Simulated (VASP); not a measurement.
Write the native input for VASP 6.6.1 that does the following.

```yaml
Task: relaxation of cell and atoms
Functional: PBE
Potentials_or_basis: VASP PAW PBE potentials, release 64 (Si, N)
Cutoff: 600 eV
k_mesh: 18 × 18 × 4
Occupations: gaussian, width 0.1 eV
Spin: no spin polarisation
Dipole_correction: no
Further_INCAR_settings: ALGO = Normal; EDIFF = 1e-07; IBRION = 2; EDIFFG = -0.01; NSW = 100; ISIF = 3
```

The structure of Si5N lies in POSCAR:

```
Si5N
1.0
    2.7015106253      0.0000000000      0.0000000000
   -1.3507553126      2.3395768301      0.0000000000
    0.0000000000      0.0000000000     12.0667877473
Si N
5 1
Direct
    0.0000000000      0.0000000000      0.6110875514
    0.6666666667      0.3333333333      0.8131657192
    0.0000000000      0.0000000000      0.0000000000
    0.6666666667      0.3333333333      0.1868342808
    0.0000000000      0.0000000000      0.3889124486
    0.6666666667      0.3333333333      0.5000000000
```

The cell was generated, and may not be a known phase.

The input as run:

INCAR

```
SYSTEM = Si5N
PREC = Accurate ; ENCUT = 600
EDIFF = 1E-7 ; ISMEAR = 0
SIGMA = 0.1 ; LREAL = .False.
LASPH = .True. ; NELM = 120
ALGO = Normal ; ISIF = 3
LWAVE = .False. ; LCHARG = .False.
GGA = PE ; IBRION = 2
NSW = 100 ; EDIFFG = -0.01
GGA_COMPAT = .False. ; NELMIN = 4
```

KPOINTS

```
Automatic mesh
0
Gamma
  18 18 4
  0 0 0
```

Potentials or basis: VASP PAW PBE potentials, release 64 (Si, N).

The run is started by

```bash
$ cat potpaw_PBE.64/Si/POTCAR potpaw_PBE.64/N/POTCAR > POTCAR
$ mpirun -np 1 vasp_std > vasp.out
```

Results of the run:

The relaxed volume is 12.62 Å³/atom, the relaxed cell is a = 2.708 Å, b = 2.708 Å, c = 11.925 Å, α = 90.00°, β = 90.00°, γ = 120.00° and the space group after relaxing (to 0.1 Å) is P-6m2 (No. 187). The energy gained by relaxing is 0.8 meV/atom, the ionic steps are 12 and the pressure after relaxing is 0.0 GPa.

Caveat: the highest band isn't always empty, so the run may have too few bands.

Wall time 27 min on 1 thread of Oxide Virtual Turin-like Processor (shared host), peak memory 0.29 GiB.

Follow-up:

The output of the VASP run above holds a warning:

```
Your highest band is occupied at some k-points! Unless you are
performing a calculation for an insulator or semiconductor, without
unoccupied bands, you have included TOO FEW BANDS!! Please increase
the parameter NBANDS in file INCAR to ensure that the highest band
is unoccupied at all k-points. It is always recommended to include
a few unoccupied bands to accelerate the convergence of
molecular-dynamics runs (even for insulators or semiconductors),
since the presence of unoccupied bands improves wavefunction
prediction and helps to suppress 'band-crossings'.
```

With 16 bands the highest one wasn't always empty. A run without an empty band can't tell whether further states should be occupied, and if they should, its results are off.

So the calculation was run again with this line in the INCAR, and nothing else changed:

```
NBANDS = 23
```

The warning no longer appears.

|  | first run | second run |
| --- | --- | --- |
| relaxed volume per atom (Å³) | 12.62 | 12.62 |
| relaxed length of the first cell vector (Å) | 2.708 | 2.708 |
| relaxed length of the third cell vector (Å) | 11.925 | 11.924 |

Here the values hardly move, which could only be known by checking.

Both runs used VASP 6.6.1, the later one in a build with local bug fixes. The second took 11 min on one core of an Intel Xeon 6975P-C, on a shared host.
